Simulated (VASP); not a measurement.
# Band-edge properties of BaTe (Pm-3m), part 2 of 2

The runs below take BaTe at its given cell and follow the band edges through several levels. The start is a computed cell from the Materials Project.

VASP 6.6.1, plane waves and PAW; the level of theory is named at each step.

So far, least gap on mesh and path (eV): step 3 (bands on a dense mesh, LDA) 0.667; step 5 (bands with spin-orbit coupling, LDA, spin-orbit coupling) 0.624; step 8 (bands on the mesh of the strain series, LDA) 0.661.

### 10. Bands of the strained cell, strain hydrostatic -0.5 %

The gap is read at the strained, relaxed geometry.

The input, INCAR:

```
SYSTEM = BaTe
PREC = Accurate
ENCUT = 400
EDIFF = 1E-06
NELM = 100
ISMEAR = 0
SIGMA = 0.02
LREAL = .FALSE.
ALGO = Normal
GGA = CA
NBANDS = 20
LORBIT = 11
LWAVE = .FALSE.
LCHARG = .FALSE.
KPAR = 4
ISIF = 2
```

The input, POSCAR:

```
BaTe
1.0
    4.2411536700      0.0000000000      0.0000000000
    0.0000000000      4.2411536700      0.0000000000
    0.0000000000      0.0000000000      4.2411536700
Ba Te
1 1
Direct
    0.0000000000      0.0000000000      0.0000000000
    0.5000000000      0.5000000000      0.5000000000
```

The input, KPOINTS:

```
Automatic mesh
0
Gamma
6 6 6
0 0 0
```

The input, KPOINTS_OPT:

```
Line mode
16
Line-mode
Reciprocal
  0.00000000   0.00000000   0.00000000 GAMMA
  0.00000000   0.50000000   0.00000000 X

  0.00000000   0.50000000   0.00000000 X
  0.50000000   0.50000000   0.00000000 M

  0.50000000   0.50000000   0.00000000 M
  0.00000000   0.00000000   0.00000000 GAMMA

  0.00000000   0.00000000   0.00000000 GAMMA
  0.50000000   0.50000000   0.50000000 R

  0.50000000   0.50000000   0.50000000 R
  0.00000000   0.50000000   0.00000000 X

  0.50000000   0.50000000   0.00000000 M
  0.50000000   0.50000000   0.50000000 R
```

The projector-augmented-wave data sets are Ba_sv and Te (LDA family, release 64).

Launch:

```bash
$ mpirun -np 4 vasp_std
```

The job ended after 24 s (4 MPI ranks of Intel Xeon Platinum 8488C (Sapphire Rapids), shared host; peak memory 0.64 GiB).

This step gave:

```yaml
bands: 20
fermi_energy: 3.916 eV
pressure: -2.437 GPa
least_gap_on_mesh_and_path: 0.6257 eV
least_direct_gap_on_mesh_and_path: 0.8233 eV
```

Electronic bands along the path, in eV, zero at the valence-band top; v1 is the highest filled band, c1 the lowest empty one:

| point | v3 | v2 | v1 | c1 | c2 | c3 | c4 |
| --- | --- | --- | --- | --- | --- | --- | --- |
| Γ | -0.38 | -0.38 | -0.38 | 0.63 | 0.63 | 2.22 | 4.52 |
| 0.47 of the way | -2.21 | -0.62 | -0.62 | 0.91 | 2.07 | 3.92 | 4.69 |
| X | -3.48 | -0.90 | -0.90 | 1.41 | 4.79 | 4.88 | 4.90 |
| 0.53 of the way | -2.79 | -1.65 | -0.49 | 1.54 | 3.15 | 3.49 | 3.96 |
| M | -2.06 | -2.06 | 0.00 | 0.82 | 2.44 | 2.85 | 2.85 |
| 0.47 of the way | -2.41 | -1.64 | -0.56 | 1.67 | 2.96 | 3.42 | 3.45 |
| Γ | -0.38 | -0.38 | -0.38 | 0.63 | 0.63 | 2.22 | 4.52 |
| 0.47 of the way | -1.82 | -1.75 | -1.75 | 2.47 | 2.47 | 3.62 | 4.65 |
| R | -2.97 | -2.97 | -2.97 | 4.70 | 4.70 | 4.70 | 6.30 |
| 0.47 of the way | -2.64 | -2.26 | -1.37 | 2.43 | 2.67 | 3.06 | 5.61 |
| X | -3.48 | -0.90 | -0.90 | 1.41 | 4.79 | 4.88 | 4.90 |
| jump to M | -2.06 | -2.06 | 0.00 | 0.82 | 2.44 | 2.85 | 2.85 |
| 0.47 of the way | -2.51 | -2.51 | -1.75 | 2.01 | 3.52 | 3.52 | 4.63 |
| R | -2.97 | -2.97 | -2.97 | 4.70 | 4.70 | 4.70 | 6.30 |

Of the projections kept (Ba, Te), the largest for each band there; the rest of the weight can lie on other orbitals:

```
point       v3       v2       v1       c1       c2       c3       c4
    Γ  Te 0.95  Te 0.95  Te 0.95  Ba 0.95  Ba 0.95  Ba 0.50  Ba 0.96
    X  Te 0.78  Te 0.80  Te 0.80  Ba 1.00  Te 1.00  Ba 0.76  Te 0.55
    M  Te 0.85  Te 0.85  Te 1.00  Ba 0.93  Ba 0.76  Ba 0.93  Ba 0.93
    Γ  Te 0.95  Te 0.95  Te 0.95  Ba 0.95  Ba 0.95  Ba 0.50  Ba 0.96
    R  Te 0.75  Te 0.75  Te 0.75  Ba 0.66  Ba 0.66  Ba 0.66  Ba 0.69
    X  Te 0.78  Te 0.80  Te 0.80  Ba 1.00  Te 1.00  Ba 0.76  Te 0.55
```

For the least gap on mesh and path, step 8 gave 0.661 eV; this run, with strain hydrostatic -0.5 %, gives 0.626 eV.

### 11. Strained cell, atoms relaxed, strain hydrostatic 0.5 %

INCAR: that of step 10 with these lines changed.

```diff
@@ -10,3 +10,3 @@
 GGA = CA
-NBANDS = 20
+NBANDS = 14
 LORBIT = 11
@@ -15,2 +15,5 @@
 KPAR = 4
+IBRION = 2
+NSW = 30
 ISIF = 2
+EDIFFG = -0.003
```

The input, POSCAR:

```
BaTe
1.0
    4.2837783300      0.0000000000      0.0000000000
    0.0000000000      4.2837783300      0.0000000000
    0.0000000000      0.0000000000      4.2837783300
Ba Te
1 1
Direct
    0.0000000000      0.0000000000      0.0000000000
    0.5000000000      0.5000000000      0.5000000000
```

KPOINTS is that of step 10.

Launch:

```bash
$ mpirun -np 4 vasp_std
```

Wall time 5.4 s (4 MPI ranks); peak memory 0.56 GiB; 19 s of CPU time.

The forces vanish from the start, and no atom moves.

### 12. Bands of the strained cell, strain hydrostatic 0.5 %

INCAR: that of step 11 with these lines changed.

```diff
@@ -10,3 +10,3 @@
 GGA = CA
-NBANDS = 14
+NBANDS = 20
 LORBIT = 11
@@ -15,5 +15,2 @@
 KPAR = 4
-IBRION = 2
-NSW = 30
 ISIF = 2
-EDIFFG = -0.003
```

POSCAR is that of step 11.

KPOINTS is that of step 11.

KPOINTS_OPT is that of step 10.

Launch:

```bash
$ mpirun -np 4 vasp_std
```

Elapsed: 19 s, on 4 MPI ranks; peak memory 0.64 GiB.

Electronic bands along the path, in eV, zero at the valence-band top; v1 is the highest filled band, c1 the lowest empty one:

```
          point     v3     v2     v1    c1    c2    c3    c4
              Γ  -0.38  -0.38  -0.38  0.70  0.70  2.06  4.45
0.53 of the way  -2.41  -0.65  -0.65  1.05  2.39  4.04  4.65
              X  -3.37  -0.86  -0.86  1.45  4.75  4.76  4.83
0.47 of the way  -2.85  -1.48  -0.55  1.62  3.27  3.64  4.15
              M  -2.01  -2.01   0.00  0.85  2.40  2.85  2.85
0.53 of the way  -2.20  -1.47  -0.56  1.60  2.93  2.95  3.59
              Γ  -0.38  -0.38  -0.38  0.70  0.70  2.06  4.45
0.47 of the way  -1.78  -1.69  -1.69  2.47  2.47  3.56  4.56
              R  -2.85  -2.85  -2.85  4.60  4.60  4.60  6.11
0.47 of the way  -2.56  -2.16  -1.34  2.42  2.65  3.02  5.47
              X  -3.37  -0.86  -0.86  1.45  4.75  4.76  4.83
      jump to M  -2.01  -2.01   0.00  0.85  2.40  2.85  2.85
0.47 of the way  -2.42  -2.42  -1.67  1.99  3.47  3.47  4.50
              R  -2.85  -2.85  -2.85  4.60  4.60  4.60  6.11
```

Of the projections kept (Ba, Te), the largest for each band there; the rest of the weight can lie on other orbitals:

```
point       v3       v2       v1       c1       c2       c3       c4
    Γ  Te 0.95  Te 0.95  Te 0.95  Ba 0.95  Ba 0.95  Ba 0.50  Ba 0.96
    X  Te 0.79  Te 0.81  Te 0.81  Ba 1.00  Te 0.55  Ba 0.76  Te 1.00
    M  Te 0.86  Te 0.86  Te 1.00  Ba 0.93  Ba 0.77  Ba 0.93  Ba 0.93
    Γ  Te 0.95  Te 0.95  Te 0.95  Ba 0.95  Ba 0.95  Ba 0.50  Ba 0.96
    R  Te 0.76  Te 0.76  Te 0.76  Ba 0.67  Ba 0.67  Ba 0.67  Ba 0.69
    X  Te 0.79  Te 0.81  Te 0.81  Ba 1.00  Te 0.55  Ba 0.76  Te 1.00
```

For the least gap on mesh and path, step 8 gave 0.661 eV; this run, with strain hydrostatic 0.5 %, gives 0.695 eV.

### 13. Strained cell, atoms relaxed, strain along x -0.5 %

INCAR: that of step 12 with these lines changed.

```diff
@@ -10,3 +10,3 @@
 GGA = CA
-NBANDS = 20
+NBANDS = 14
 LORBIT = 11
@@ -15,2 +15,5 @@
 KPAR = 4
+IBRION = 2
+NSW = 30
 ISIF = 2
+EDIFFG = -0.003
```

The input, POSCAR:

```
BaTe
1.0
    4.2411536700      0.0000000000      0.0000000000
    0.0000000000      4.2624660000      0.0000000000
    0.0000000000      0.0000000000      4.2624660000
Ba Te
1 1
Direct
    0.0000000000      0.0000000000      0.0000000000
    0.5000000000      0.5000000000      0.5000000000
```

KPOINTS is that of step 12.

Launch:

```bash
$ mpirun -np 4 vasp_std
```

It took 9.8 s on 4 MPI ranks; peak memory 0.61 GiB.

The run keeps the 16 symmetry operations of its start, so it cannot find a distortion of lower symmetry.

The forces vanish from the start, and no atom moves.

### 14. Bands of the strained cell, strain along x -0.5 %

INCAR: that of step 13 with these lines changed.

```diff
@@ -10,3 +10,3 @@
 GGA = CA
-NBANDS = 14
+NBANDS = 20
 LORBIT = 11
@@ -15,5 +15,2 @@
 KPAR = 4
-IBRION = 2
-NSW = 30
 ISIF = 2
-EDIFFG = -0.003
```

POSCAR is that of step 13.

KPOINTS is that of step 13.

The input, KPOINTS_OPT:

```
Line mode
16
Line-mode
Reciprocal
  0.00000000   0.00000000   0.00000000 GAMMA
  0.00000000   0.00000000   0.50000000 X

  0.00000000   0.00000000   0.50000000 X
  0.00000000   0.50000000   0.50000000 M

  0.00000000   0.50000000   0.50000000 M
  0.00000000   0.00000000   0.00000000 GAMMA

  0.00000000   0.00000000   0.00000000 GAMMA
  0.50000000   0.00000000   0.00000000 Z

  0.50000000   0.00000000   0.00000000 Z
  0.50000000   0.00000000   0.50000000 R

  0.50000000   0.00000000   0.50000000 R
  0.50000000   0.50000000   0.50000000 A

  0.50000000   0.50000000   0.50000000 A
  0.50000000   0.00000000   0.00000000 Z

  0.00000000   0.00000000   0.50000000 X
  0.50000000   0.00000000   0.50000000 R

  0.00000000   0.50000000   0.50000000 M
  0.50000000   0.50000000   0.50000000 A
```

Launch:

```bash
$ mpirun -np 4 vasp_std
```

The job ended after 37 s (4 MPI ranks; peak memory 0.75 GiB; 2.4 min of CPU time).

Electronic bands along the path, in eV, zero at the valence-band top; v1 is the highest filled band, c1 the lowest empty one:

| point | v3 | v2 | v1 | c1 | c2 | c3 | c4 |
| --- | --- | --- | --- | --- | --- | --- | --- |
| Γ | -0.42 | -0.42 | -0.37 | 0.62 | 0.63 | 2.14 | 4.45 |
| 0.53 of the way | -2.49 | -0.71 | -0.66 | 0.98 | 2.37 | 4.12 | 4.68 |
| X | -3.47 | -0.94 | -0.88 | 1.39 | 4.77 | 4.79 | 4.84 |
| 0.47 of the way | -2.93 | -1.55 | -0.57 | 1.56 | 3.33 | 3.66 | 4.19 |
| M | -2.07 | -2.07 | 0.00 | 0.79 | 2.44 | 2.85 | 2.85 |
| 0.47 of the way | -2.41 | -1.66 | -0.55 | 1.63 | 2.93 | 3.38 | 3.44 |
| Γ | -0.42 | -0.42 | -0.37 | 0.62 | 0.63 | 2.14 | 4.45 |
| 0.53 of the way | -2.47 | -0.70 | -0.70 | 0.99 | 2.38 | 4.14 | 4.66 |
| Z | -3.46 | -0.93 | -0.93 | 1.41 | 4.77 | 4.83 | 4.85 |
| 0.47 of the way | -2.93 | -1.54 | -0.61 | 1.59 | 3.28 | 3.63 | 4.15 |
| R | -2.08 | -2.06 | -0.04 | 0.81 | 2.39 | 2.80 | 2.82 |
| 0.53 of the way | -2.60 | -2.59 | -2.01 | 2.31 | 3.64 | 3.65 | 4.91 |
| A | -2.96 | -2.96 | -2.96 | 4.63 | 4.63 | 4.65 | 6.21 |
| 0.47 of the way | -2.64 | -2.25 | -1.39 | 2.40 | 2.64 | 3.00 | 5.55 |
| Z | -3.46 | -0.93 | -0.93 | 1.41 | 4.77 | 4.83 | 4.85 |
| jump to X | -3.47 | -0.94 | -0.88 | 1.39 | 4.77 | 4.79 | 4.84 |
| 0.47 of the way | -2.93 | -1.53 | -0.61 | 1.59 | 3.29 | 3.62 | 4.18 |
| R | -2.08 | -2.06 | -0.04 | 0.81 | 2.39 | 2.80 | 2.82 |
| jump to M | -2.07 | -2.07 | 0.00 | 0.79 | 2.44 | 2.85 | 2.85 |
| 0.53 of the way | -2.60 | -2.60 | -2.00 | 2.31 | 3.66 | 3.66 | 4.96 |
| A | -2.96 | -2.96 | -2.96 | 4.63 | 4.63 | 4.65 | 6.21 |

Of the projections kept (Ba, Te), the largest for each band there; the rest of the weight can lie on other orbitals:

```csv
point,v3,v2,v1,c1,c2,c3,c4
Γ,Te 0.95,Te 0.95,Te 0.95,Ba 0.95,Ba 0.95,Ba 0.50,Ba 0.96
X,Te 0.78,Te 0.80,Te 0.81,Ba 1.00,Te 0.85,Ba 0.76,Te 0.59
M,Te 0.85,Te 0.85,Te 1.00,Ba 0.93,Ba 0.76,Ba 0.93,Ba 0.93
Γ,Te 0.95,Te 0.95,Te 0.95,Ba 0.95,Ba 0.95,Ba 0.50,Ba 0.96
Z,Te 0.79,Te 0.80,Te 0.80,Ba 1.00,Te 1.00,Te 0.55,Ba 0.76
R,Te 0.85,Te 0.85,Te 1.00,Ba 0.93,Ba 0.76,Ba 0.93,Ba 0.93
```

Between step 8 and this run (strain along x -0.5 %) the value for the least gap on mesh and path moves from 0.661 eV to 0.622 eV.

### 15. Strained cell, atoms relaxed, strain along x 0.5 %

INCAR: that of step 14 with these lines changed.

```diff
@@ -10,3 +10,3 @@
 GGA = CA
-NBANDS = 20
+NBANDS = 14
 LORBIT = 11
@@ -15,2 +15,5 @@
 KPAR = 4
+IBRION = 2
+NSW = 30
 ISIF = 2
+EDIFFG = -0.003
```

POSCAR: that of step 14 with these lines changed.

```diff
@@ -2,3 +2,3 @@
 1.0
-    4.2411536700      0.0000000000      0.0000000000
+    4.2837783300      0.0000000000      0.0000000000
     0.0000000000      4.2624660000      0.0000000000
```

KPOINTS is that of step 14.

Launch:

```bash
$ mpirun -np 4 vasp_std
```

Wall time 11 s (4 MPI ranks); peak memory 0.62 GiB; 43 s of CPU time.

The forces vanish from the start, and no atom moves.

### 16. Bands of the strained cell, strain along x 0.5 %

INCAR: that of step 15 with these lines changed.

```diff
@@ -10,3 +10,3 @@
 GGA = CA
-NBANDS = 14
+NBANDS = 20
 LORBIT = 11
@@ -15,5 +15,2 @@
 KPAR = 4
-IBRION = 2
-NSW = 30
 ISIF = 2
-EDIFFG = -0.003
```

POSCAR is that of step 15.

KPOINTS is that of step 15.

KPOINTS_OPT is that of step 14.

Launch:

```bash
$ mpirun -np 4 vasp_std
```

Elapsed: 36 s, on 4 MPI ranks; peak memory 0.74 GiB.

The run ends at a pressure of -2.97 GPa.

### 17. Deformation of the gap

This step: gap under strain, LDA; plane waves and PAW (VASP 6.6.1).

The slopes are differences of the gaps above.

No new run; the numbers come from the runs before.

Linear strain along the axis, or along all three; slopes differ where strain splits an edge or moves it to another point. Gap under strain:

```csv
strain,gap at -0.5 % (eV),gap unstrained (eV),gap at +0.5 % (eV),slope under compression (eV per unit strain),slope under tension (eV per unit strain)
hydrostatic,0.6257,0.6611,0.6951,7.08,6.8
along x,0.6224,0.6611,0.658,7.74,-0.62
```

### 18. Orbitals for bands with HSE06

This step: PBE; plane waves and PAW (Ba_sv, Te) (VASP 6.6.1).

The hybrid starts from PBE orbitals, which saves many expensive cycles.

The input, INCAR:

```
SYSTEM = BaTe
PREC = Accurate
ENCUT = 400
EDIFF = 1E-05
NELM = 100
ISMEAR = 0
SIGMA = 0.02
LREAL = .FALSE.
ALGO = Normal
GGA = PE
NBANDS = 14
LORBIT = 11
LWAVE = .TRUE.
LCHARG = .FALSE.
KPAR = 4
```

POSCAR: that of step 16 with these lines changed.

```diff
@@ -2,3 +2,3 @@
 1.0
-    4.2837783300      0.0000000000      0.0000000000
+    4.2624660000      0.0000000000      0.0000000000
     0.0000000000      4.2624660000      0.0000000000
```

The input, KPOINTS:

```
Automatic mesh
0
Gamma
4 4 4
0 0 0
```

Launch:

```bash
$ mpirun -np 4 vasp_std
```

Run time: 4.8 s. Hardware: 4 MPI ranks; peak memory 0.59 GiB.

The PAW data sets were made with LDA, a small mismatch for this functional.

A gap read on the k-mesh alone can miss the band edges.

Numbers from this step:

```
SCF cycles                     : 11
bands                          : 14
irreducible k-points           : 10
symmetry operations            : 48
free energy (TOTEN)            : -8.225 eV
Fermi energy                   : 4.056 eV
pressure                       : 0.1152 GPa
valence top at k               : 0.5, 0.5, 0
least direct gap at k          : 0.5, 0.5, 0
gap on the k-mesh              : 0.7786 eV
least direct gap on the k-mesh : 0.9723 eV
```

At this level the gap is 0.78 eV on the k-mesh of the self-consistent run, which can miss the band edges.

### 19. Bands with HSE06

This step: HSE06; plane waves and PAW (Ba_sv, Te) (VASP 6.6.1).

A quarter of screened exact exchange corrects much of the semilocal gap error; its cost forces a coarser mesh.

The input, INCAR:

```
SYSTEM = BaTe
PREC = Accurate
ENCUT = 400
EDIFF = 1E-06
NELM = 100
ISMEAR = 0
SIGMA = 0.02
LREAL = .FALSE.
ALGO = Normal
LHFCALC = .TRUE.
AEXX = 0.25
GGA = PE
HFSCREEN = 0.2
LASPH = .TRUE.
NBANDS = 14
PRECFOCK = Fast
LORBIT = 11
LWAVE = .FALSE.
LCHARG = .FALSE.
KPAR = 4
ISIF = 2
```

POSCAR is that of step 18.

KPOINTS is that of step 18.

The input, KPOINTS_OPT:

```
Line mode
8
Line-mode
Reciprocal
  0.00000000   0.00000000   0.00000000 GAMMA
  0.00000000   0.50000000   0.00000000 X

  0.00000000   0.50000000   0.00000000 X
  0.50000000   0.50000000   0.00000000 M

  0.50000000   0.50000000   0.00000000 M
  0.00000000   0.00000000   0.00000000 GAMMA

  0.00000000   0.00000000   0.00000000 GAMMA
  0.50000000   0.50000000   0.50000000 R

  0.50000000   0.50000000   0.50000000 R
  0.00000000   0.50000000   0.00000000 X

  0.50000000   0.50000000   0.00000000 M
  0.50000000   0.50000000   0.50000000 R
```

The WAVECAR or CHGCAR of an earlier step is read.

Launch:

```bash
$ mpirun -np 4 vasp_std
```

Wall time 3.8 min (4 MPI ranks); peak memory 1.1 GiB; 15 min of CPU time.

The k-mesh is coarse for exact exchange; levels may shift by about 0.1 eV on a finer one.

Numbers from this step:

* SCF cycles: 9
* free energy (TOTEN): -9.431 eV
* Fermi energy: 3.549 eV
* pressure: -0.4955 GPa
* least gap on mesh and path: 1.496 eV
* least direct gap on mesh and path: 1.684 eV

Electronic bands along the path, in eV, zero at the valence-band top; v1 is the highest filled band, c1 the lowest empty one:

```csv
point,v3,v2,v1,c1,c2,c3,c4
Γ,-0.43,-0.43,-0.43,1.50,1.50,3.06,5.48
0.43 of the way,-2.10,-0.61,-0.61,1.78,2.78,4.59,5.65
X,-3.67,-0.91,-0.91,2.42,5.58,5.69,5.92
0.43 of the way,-3.19,-1.55,-0.62,2.57,4.31,4.72,5.29
M,-2.27,-2.27,0.00,1.68,3.28,3.72,3.72
0.57 of the way,-2.23,-1.51,-0.60,2.41,3.63,3.94,4.63
Γ,-0.43,-0.43,-0.43,1.50,1.50,3.06,5.48
0.43 of the way,-1.89,-1.70,-1.70,3.29,3.29,4.74,5.42
R,-3.14,-3.14,-3.14,5.49,5.49,5.49,7.34
0.43 of the way,-2.82,-2.47,-1.66,3.32,3.77,4.02,6.75
X,-3.67,-0.91,-0.91,2.42,5.58,5.69,5.92
jump to M,-2.27,-2.27,0.00,1.68,3.28,3.72,3.72
0.57 of the way,-2.83,-2.83,-2.24,3.41,4.62,4.62,6.14
R,-3.14,-3.14,-3.14,5.49,5.49,5.49,7.34
```

Of the projections kept (Ba, Te), the largest for each band there; the rest of the weight can lie on other orbitals:

```csv
point,v3,v2,v1,c1,c2,c3,c4
Γ,Te 0.95,Te 0.95,Te 0.95,Ba 0.94,Ba 0.94,Te 0.52,Ba 0.95
X,Te 0.82,Te 0.84,Te 0.84,Ba 1.00,Te 1.00,Te 0.58,Ba 0.77
M,Te 0.86,Te 0.86,Te 1.00,Ba 0.92,Ba 0.75,Ba 0.92,Ba 0.92
Γ,Te 0.95,Te 0.95,Te 0.95,Ba 0.94,Ba 0.94,Te 0.52,Ba 0.95
R,Te 0.79,Te 0.79,Te 0.79,Ba 0.64,Ba 0.64,Ba 0.64,Ba 0.70
X,Te 0.82,Te 0.84,Te 0.84,Ba 1.00,Te 1.00,Te 0.58,Ba 0.77
```

At this level the gap is 1.50 eV.

### 20. Outcome

| Property | Result |
| --- | --- |
| gap, LDA | 0.667 eV |
| gap with spin-orbit coupling | 0.624 eV |
| gap, HSE06 without spin-orbit coupling | 1.50 eV |
| electron masses, over edge bands and x, y, z, with spin-orbit coupling | 0.13 to 1.5 electron masses |
| hole masses, over edge bands and x, y, z, with spin-orbit coupling | 0.12 to 0.58 electron masses |
| mean electronic dielectric constant | 8.94 |

In words: In this Pm-3m structure, which need not be the stable phase, the LDA gap is 0.67 eV and indirect; the smallest direct gap is 0.84 eV. Spin-orbit coupling changes the gap by -0.04 eV. HSE06, on a coarser mesh, gives 1.50 eV, 0.83 eV more. The two step lengths give masses within 4 % of each other, so the edges are near parabolic along x, y and z; other directions were not tested. Stretching all axes by 0.5 % moves the gap by +34 meV. Where a small direct gap sets a mass, a semilocal functional that makes the gap too small makes the mass too light; phonons, excitons and temperature are left out.

### A fault in the set-up: too coarse a k mesh for the dielectric tensor

The run discussed here is shown in an earlier part, not in this one.

The dielectric tensor of the phonon run of BaTe at LDA comes from a 10×10×10 mesh. It converges far more slowly with the k mesh than the energy does, because the transitions with the least energy weigh most and often lie in a small part of the zone. VASP doesn't warn of that, so only denser meshes can show it.

The rerun has a denser mesh (without the modes, to save time). Changes to INCAR:

```diff
-IBRION = 8
```

KPOINTS:

```
Automatic mesh
0
Gamma
20 20 20
0 0 0
```

The runs side by side:

| run | k mesh | ε∞ xx | wall time |
| --- | --- | --- | --- |
| first run | 10×10×10 | 8.942 | 4.4 min |
| the same again | 10×10×10 | 8.942 | 2.2 min |
| test | 15×15×15 | 8.666 | 3.3 min |
| rerun | 20×20×20 | 8.618 | 8.9 min |

The last step of the series changes these results by at most 0.049 in ε∞, which is about how well the rerun is converged in this setting. The first run was on 4 MPI ranks of Intel Xeon Platinum 8488C (Sapphire Rapids), shared host. The new runs used another build of VASP 6.6.1, on 4 MPI ranks of AMD EPYC (Zen 3) in a virtual machine, shared host.

ε∞ xx goes from 8.942 to 8.618 (-3.6 %). The new values replace the first ones. The other numbers above are still those of the first settings.

[Lines on the potential files, build, host, timing and source positions are cut from VASP's logs without a mark.]

[Logs are printed without paths, hosts, clocks, repeated set-up lines and the standing remarks that a program may print on its own settings, such as how far it seeks lower states.]

[Hosts, paths, dates, database ids (printed as entryN), source tags and the programs' standing remarks are cut or masked in the printed files.]

[In band tables of VASP the shares of atoms and orbitals are scaled to a sum of 1 inside the atoms' spheres.]
